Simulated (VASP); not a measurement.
MgO:

```
CELL_PARAMETERS angstrom
0.00000 2.13515 2.13515
2.13515 0.00000 2.13515
2.13515 2.13515 0.00000
ATOMIC_POSITIONS crystal
Mg 0.00000 0.00000 0.00000
O 0.47658 0.47658 0.52342
```

This cell differs from its parent crystal: all O atoms moved -0.100 Å, as atom 2 along Cartesian [0 0 1].

Base run:

| Item | Value |
| --- | --- |
| Program | VASP 6.6.1 |
| Functional | LDA |
| Potentials or basis | VASP PAW LDA potentials, release 64 (Mg_sv, O) |
| Cutoff | 600 eV |
| k mesh | 10 × 10 × 10 |
| Occupations | gaussian, width 0.05 eV |
| Spin | no spin polarisation |

Its results: band gap on the k mesh 4.29 eV, direct; pressure -10.6 GPa; largest force 0.448 eV/Å.

Q: The run is repeated on the same cell with these changes: potentials or basis from VASP PAW LDA potentials, release 64 (Mg_sv, O) to VASP PAW LDA potentials, release 64 (Mg, O); cutoff from 600 eV to 520 eV; further incar settings from ALGO = Normal; EDIFF = 1e-06; NBANDS = 15 to ALGO = Normal; EDIFF = 1e-06; NBANDS = 11; valence electrons from 16 to 8. What comes out?

A: Band gap on the k mesh 4.26 eV, direct; pressure -12.3 GPa; largest force 0.440 eV/Å.

Caveats: the cutoff is under 1.25 times the usual one of these potentials, so pressure, stress and relaxed cells hold a basis-set (Pulay) error (some runs).


Checking the settings:

There is a fault in the input of one of the VASP runs behind these results (MgO, LDA, 10×10×10 mesh, Mg_sv). ENCUT = 600 eV leaves little margin over the default cutoff (ENMAX) of the Mg_sv potential. An incomplete basis shows most in the stress, where it acts as a false pressure (Pulay stress), and so also in a relaxed cell. The usual choice for stresses is about 1.3 times the largest ENMAX.

The run was repeated with this line in the INCAR, and nothing else changed:

```
ENCUT = 650
```

|  | first run | second run |
| --- | --- | --- |
| pressure (GPa) | -10.58 | -10.93 |
| gap on the k mesh (eV) | 4.29 | 4.29 |
| largest force on an atom (eV/Å) | 0.448 | 0.447 |

With the change the pressure falls by 0.35 GPa. As far as this setting goes, the second run's values are the better ones. The other settings and the input cell are as before, and weren't tested.

Both runs used VASP 6.6.1, the later one in a build with local bug fixes that don't change this comparison. The second took 15 s on one core of an Intel Xeon 6975P-C, on a shared host.

Launch command of the runs: `mpirun -np 1 vasp_std > vasp.out`
